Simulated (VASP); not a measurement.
# SiGe3 (P6/mmm) in VASP: relaxation of cell and atoms with PBE

Aim: the relaxation of cell and atoms of SiGe3 with PBE.

Program: VASP 6.6.1. These are calculated values, not measurements. Logs are shortened: lines on timing, memory, paths and dates and some standing lists are left out, and cuts for length are marked.

### 1 The cell of the first run

The structure is hexagonal, space group P6/mmm (No. 191). Conventional cell: a = 2.829 Å, b = 2.829 Å, c = 10.541 Å, α = 90.00°, β = 90.00°, γ = 120.00°. Within 3.4 Å of Si (site symmetry 6/mmm) lie 2 Ge at 2.57 Å and 6 Si at 2.83 Å. Within 3.4 Å of Ge (site symmetry 6mm) lie 1 Si at 2.57 Å and 7 Ge at 2.70 to 2.83 Å. Ge (site symmetry 6/mmm) has 8 Ge at 2.70 to 2.83 Å within 3.6 Å.

### 2 Relaxation of cell and atoms, PBE

INCAR reads:

```
PREC = Accurate ; ENCUT = 600
EDIFF = 1E-7 ; ISMEAR = 0
SIGMA = 0.1 ; LREAL = F
LASPH = T ; NELM = 60
ALGO = Normal ; ISIF = 3
LWAVE = F ; LCHARG = F
GGA = PE ; IBRION = 2
NSW = 100 ; EDIFFG = -0.01
```

KPOINTS reads:

```
Automatic mesh
0
Gamma
  18 18 6
```

POSCAR reads:

```
SiGe3
1.0
    2.8290619069      0.0000000000      0.0000000000
   -1.4145309535      2.4500394802      0.0000000000
    0.0000000000      0.0000000000     10.5411655714
Si Ge
1 3
Direct
    0.0000000000      0.0000000000      0.0000000000
    0.0000000000      0.0000000000      0.2436572842
    0.0000000000      0.0000000000      0.5000000000
    0.0000000000      0.0000000000      0.7563427158
```

Potentials or basis: VASP PAW PBE potentials, release 64 (Si, Ge_d).

Command:

```console
> cat potpaw_PBE.64/Si/POTCAR potpaw_PBE.64/Ge_d/POTCAR > POTCAR
> mpirun -np 1 vasp_std > vasp.out
```

OUTCAR:

```text
PREC = Accurate
   ENCUT = 600
   EDIFF = 1E-7
   ISMEAR = 0
   LREAL = F
   LASPH = T
   NELM = 60
   ISIF = 3
   GGA = PE
   IBRION = 2
   NSW = 100
   EDIFFG = -0.01

 ion  position               nearest neighbor table
   1  0.000  0.000  0.000-   2 2.57   4 2.57
   2  0.000  0.000  0.244-   1 2.57   3 2.70
   3  0.000  0.000  0.500-   2 2.70   4 2.70
   4  0.000  0.000  0.756-   1 2.57   3 2.70

  LATTYP: Found a hexagonal cell.
 ALAT       =     2.8290619069
 C/A-ratio  =     3.7260285983

  Lattice vectors:

 A1 = (   2.8290619069,   0.0000000000,   0.0000000000)
 A2 = (  -1.4145309535,   2.4500394802,   0.0000000000)
 A3 = (   0.0000000000,   0.0000000000,  10.5411655714)

Analysis of symmetry for initial positions (statically):
=====================================================================
 Subroutine PRICEL returns:
 Original cell was already a primitive cell.

 Routine SETGRP: Setting up the symmetry group for a
 hexagonal supercell.

 Subroutine GETGRP returns: Found 24 space group operations
 (whereof 24 operations were pure point group operations)
 out of a pool of 24 trial point group operations.

The static configuration has the point symmetry D_6h.

Analysis of symmetry for dynamics (positions and initial velocities):
=====================================================================
 Subroutine PRICEL returns:
 Original cell was already a primitive cell.

 Routine SETGRP: Setting up the symmetry group for a
 hexagonal supercell.

 Subroutine GETGRP returns: Found 24 space group operations
 (whereof 24 operations were pure point group operations)
 out of a pool of 24 trial point group operations.

The dynamic configuration has the point symmetry D_6h.

 Subroutine INISYM returns: Found 24 space group operations
 (whereof 24 operations are pure point group operations),
 and found     1 'primitive' translations

----------------------------------------------------------------------------------------

                                     Primitive cell

  volume of cell :      73.0641

  direct lattice vectors                    reciprocal lattice vectors
     2.829061907  0.000000000  0.000000000     0.353474061  0.204078344  0.000000000
    -1.414530953  2.450039480  0.000000000     0.000000000  0.408156688  0.000000000
     0.000000000  0.000000000 10.541165571     0.000000000  0.000000000  0.094866170

  length of vectors
     2.829061907  2.829061907 10.541165571     0.408156688  0.408156688  0.094866170

  position of ions in fractional coordinates (direct lattice)
     0.000000000  0.000000000  0.000000000
     0.000000000  0.000000000  0.243657284
     0.000000000  0.000000000  0.500000000
     0.000000000  0.000000000  0.756342716

  ion indices of the primitive-cell ions
   primitive index   ion index
                 1           1
                 2           2
                 3           3
                 4           4

----------------------------------------------------------------------------------------

 KPOINTS: Automatic mesh

Automatic generation of k-mesh.
 Grid dimensions read from file:
 generate k-points for:   18   18    6

 Generating k-lattice:

  Cartesian coordinates                     Fractional coordinates (reciprocal lattice)
     0.019637448  0.011337686  0.000000000     0.055555556 -0.000000000  0.000000000
[... 55 lines left out ...]
   LSORBIT =      F    spin-orbit coupling
   LASPH  =      T    aspherical Exc in radial PAW
   ENCUT  =  600.0 eV  44.10 Ry    6.64 a.u.   5.65  5.65 21.05*2*pi/ulx,y,z
   NELM   =     60;   NELMIN=  2; NELMDL= -5     # of ELM steps
   EDIFF  = 0.1E-06   stopping-criterion for ELM
   LREAL  =      F    real-space projection
   EDIFFG = -.1E-01   stopping-criterion for IOM
   NSW    =    100    number of steps for IOM
   IBRION =      2    ionic relax: 0-MD 1-quasi-New 2-CG
   NFREE  =      1    steps in history (QN), initial steepest desc. (CG)
   ISIF   =      3    stress and relaxation
   ISYM   =      2    0-nonsym 1-usesym 2-fastsym
   POTIM  = 0.5000    time-step for ionic-motion
   TEBEG  =    0.0;   TEEND  =   0.0 temperature during run
   PSTRESS=    0.0 pullay stress
   NELECT =      46.0000    total number of electrons
   NUPDOWN=      -1.0000    fix difference up-down
   EMIN   =  10.00;   EMAX   =-10.00  energy-range for DOS
   EFERMI =   0.00;   METHOD = LEGACY
   ISMEAR =     0;   SIGMA  =   0.10  broadening in eV -4-tet -1-fermi 0-gaus
   EFERMI_NEDOS =   21; number of points for ismear=-14 and -15
   IALGO  =     38    algorithm
   IMIX   =      4    mixing-type and parameters
     AMIX     =   0.40;   BMIX     =  1.00
     AMIX_MAG =   1.60;   BMIX_MAG =  1.00
  volume/ion in A,a.u.               =      18.27       123.27
  Fermi-wavevector in a.u.,A,eV,Ry     =   1.403113  2.651500 26.786153  1.968727
  Thomas-Fermi vector in A             =   2.525808
   LORBIT       =      0    0 simple, 1 ext, 2 COOP (PROOUT), +10 PAW based schemes
   GGA     = PE    functional components
   LHFCALC =     F    Hartree Fock is set to
   AEXX    =    0.0000 exact exchange contribution
   IVDW    =     0    specifies the selected vdW correction
   LEPSILON=     F    determine dielectric tensor
   LRPA    =     F    only Hartree local field effects (RPA)
 conjugate gradient relaxation of ions
 non-spin polarized calculation
 Gauss-broadening in eV      SIGMA  =   0.10
  energy-cutoff  :      600.00
  volume of cell :       73.06
 maximum number of plane-waves:      2468
 NGX is ok and might be reduce to    24
   NGX = 11   NGY = 11   NGZ = 43

--------------------------------------- Ionic step        1  -------------------------------------------

 number of electron      45.9999997 magnetization

 Free energy of the ion-electron system (eV)
  ---------------------------------------------------
  ext. energy  EPLUGINS =         0.00000000
  ---------------------------------------------------
  free energy    TOTEN  =       -17.78448175 eV

  energy without entropy =      -17.77483683  energy(sigma->0) =      -17.77965929

------------------------ aborting loop because EDIFF is reached ----------------------------------------

  FORCE on cell =-STRESS in cart. coord.  units (eV):
  Direction    XX          YY          ZZ          XY          YZ          ZX
  --------------------------------------------------------------------------------------
  -------------------------------------------------------------------------------------
  Total        0.0443973      0.0443973      0.1070510     -0.0000000     -0.0000000     -0.0000000
  in kB        0.9735607      0.9735607      2.3474546     -0.0000000     -0.0000000     -0.0000000
  external PRESSURE =       1.4315254 kB  Pullay stress =       0.0000000 kB

 VOLUME and BASIS-vectors are now :
 -----------------------------------------------------------------------------
  energy-cutoff  :      600.00
  volume of cell :       73.06
      direct lattice vectors                 reciprocal lattice vectors
     2.829061907  0.000000000  0.000000000     0.353474061  0.204078344  0.000000000
    -1.414530953  2.450039480  0.000000000     0.000000000  0.408156688  0.000000000
     0.000000000  0.000000000 10.541165571     0.000000000  0.000000000  0.094866170

 POSITION                                       TOTAL-FORCE (eV/Angst)
 -----------------------------------------------------------------------------------
      0.00000      0.00000      0.00000         0.000000      0.000000      0.000000
      0.00000      0.00000      2.56843        -0.000000     -0.000000     -0.006342
      0.00000      0.00000      5.27058         0.000000      0.000000      0.000000
      0.00000      0.00000      7.97273         0.000000      0.000000      0.006342
 -----------------------------------------------------------------------------------
    total drift:                                0.000000     -0.000000      0.000000

  FREE ENERGIE OF THE ION-ELECTRON SYSTEM (eV)
  ---------------------------------------------------
  free  energy   TOTEN  =       -17.7844817453 eV

  energy  without entropy=      -17.7748368305  energy(sigma->0) =      -17.77965929

--------------------------------------- Ionic step        2  -------------------------------------------

 number of electron      45.9999996 magnetization

 Free energy of the ion-electron system (eV)
  ---------------------------------------------------
  ext. energy  EPLUGINS =         0.00000000
  ---------------------------------------------------
  free energy    TOTEN  =       -17.78455829 eV

  energy without entropy =      -17.77490368  energy(sigma->0) =      -17.77973099

 E-fermi :   6.9918     XC(G=0): -11.0840

 val. band max:        6.9732936476   @ k =   0.3889  -0.0000   0.1667
 cond. band min:       7.0095010437   @ k =   0.2222   0.1111   0.3333
 fundamental gap:      0.0362073960
 Fermi energy:         6.9917941202

 k-point     1 :       0.0000    0.0000    0.0000
  band No.  band energies     occupation
      1     -17.7586      2.00000
      2     -17.7037      2.00000
      3     -17.7037      2.00000
      4     -17.6932      2.00000
      5     -17.6932      2.00000
      6     -17.6922      2.00000
[... 709 lines left out ...]
     26       9.7744      0.00000
     27       9.9334      0.00000

 [... further k-points ...]
[... 5 lines left out ...]
  --------------------------------------------------------------------------------------
  -------------------------------------------------------------------------------------
  Total       -0.0079330     -0.0079330     -0.0115242      0.0000000      0.0000000     -0.0000000
  in kB       -0.1735478     -0.1735478     -0.2521110      0.0000000      0.0000000     -0.0000000
  external PRESSURE =      -0.1997356 kB  Pullay stress =       0.0000000 kB

 VOLUME and BASIS-vectors are now :
 -----------------------------------------------------------------------------
  energy-cutoff  :      600.00
  volume of cell :       73.24
      direct lattice vectors                 reciprocal lattice vectors
     2.830576759 -0.000000000 -0.000000000     0.353284890  0.203969127  0.000000000
    -1.415288380  2.451351381 -0.000000000     0.000000000  0.407938253  0.000000000
     0.000000000 -0.000000000 10.554775337     0.000000000  0.000000000  0.094743845

 POSITION                                       TOTAL-FORCE (eV/Angst)
 -----------------------------------------------------------------------------------
      0.00000      0.00000     -0.00000        -0.000000     -0.000000      0.000000
      1.41529      2.45135      2.57144         0.000000      0.000000     -0.007621
      0.00000     -0.00000      5.27739        -0.000000     -0.000000      0.000000
      0.00000     -0.00000      7.98333         0.000000     -0.000000      0.007621
 -----------------------------------------------------------------------------------
    total drift:                                0.000000     -0.000000      0.000000

  FREE ENERGIE OF THE ION-ELECTRON SYSTEM (eV)
  ---------------------------------------------------
  free  energy   TOTEN  =       -17.7845582912 eV

  energy  without entropy=      -17.7749036814  energy(sigma->0) =      -17.77973099

 reached required accuracy - stopping structural energy minimisation
```

It took 4.9 min on 1 thread of Intel Xeon 6975P-C (Granite Rapids), shared host; peak memory 0.42 GiB.

What came out:

```yaml
Free_energy: -17.7846 eV
Relaxed_volume: 18.31 Å³/atom
Relaxed_cell: a = 2.831 Å, b = 2.831 Å, c = 10.555 Å, α = 90.00°, β = 90.00°, γ = 120.00°
Space_group_after_relaxing_to_0.1_Å: P6/mmm (No. 191)
Energy_gained_by_relaxing: 0.0 meV/atom
Ionic_steps: 2
Pressure_after_relaxing: 0.0 GPa
Largest_force_after_relaxing: 0.008 eV/Å
```

Forces on the atoms (eV/Å):
```
Si   0.000  0.000  0.000
Ge   0.000  0.000 -0.008
Ge   0.000  0.000  0.000
Ge   0.000  0.000  0.008
```

Final structure:
```cif
data_structure
_symmetry_space_group_name_H-M 'P 1'
_symmetry_Int_Tables_number 1
_cell_length_a 2.8306
_cell_length_b 2.8306
_cell_length_c 10.5548
_cell_angle_alpha 90.000
_cell_angle_beta 90.000
_cell_angle_gamma 120.000
_cell_volume 73.24
loop_
_atom_site_label
_atom_site_type_symbol
_atom_site_fract_x
_atom_site_fract_y
_atom_site_fract_z
_atom_site_occupancy
Si1 Si 0.00000 0.00000 0.00000 1
Ge1 Ge 0.00000 0.00000 0.24363 1
Ge2 Ge 0.00000 0.00000 0.50000 1
Ge3 Ge 0.00000 0.00000 0.75637 1
```

Levels at points of the mesh, in eV from the Fermi level:
```csv
k point,band 21,band 22,band 23,band 24,band 25,band 26
"(0.00, 0.00, 0.00)",-0.70,-0.63,6.99,8.25,8.25,9.39
"(0.50, 0.00, 0.00)",-4.49,-3.39,-2.45,-1.94,3.04,3.72
"(0.00, 0.00, 0.50)",-4.03,3.12,3.77,8.36,8.36,8.94
"(0.50, 0.00, 0.50)",-4.73,-3.41,-3.11,0.15,0.56,4.15
```

Caveat: the highest band isn't always empty, so the run may have too few bands.

A closer look at the VASP input:

There is a warning in the output of the VASP run above:

```
Your highest band is occupied at some k-points! Unless you are
performing a calculation for an insulator or semiconductor, without
unoccupied bands, you have included TOO FEW BANDS!! Please increase
the parameter NBANDS in file INCAR to ensure that the highest band
is unoccupied at all k-points. It is always recommended to include
a few unoccupied bands to accelerate the convergence of
molecular-dynamics runs (even for insulators or semiconductors),
since the presence of unoccupied bands improves wavefunction
prediction and helps to suppress 'band-crossings'.
```

With 27 bands the highest one wasn't always empty. A run without an empty band can't tell whether further states should be occupied, and if they should, its results are off.

So the calculation was run again with this line in the INCAR, and nothing else changed:

```
NBANDS = 38
```

The warning no longer appears.

|  | first run | second run |
| --- | --- | --- |
| energy per atom, σ → 0 (eV) | -4.4449 | -4.4456 |
| relaxed volume per atom (Å³) | 18.31 | 18.30 |
| relaxed length of the first cell vector (Å) | 2.831 | 2.829 |
| relaxed length of the third cell vector (Å) | 10.555 | 10.560 |

Here the values hardly move, which could only be known by checking.

Both runs used VASP 6.6.1, the later one in a build with local bug fixes. The second took 11 min on one core of an Intel Xeon Platinum 8375C, on a shared host.
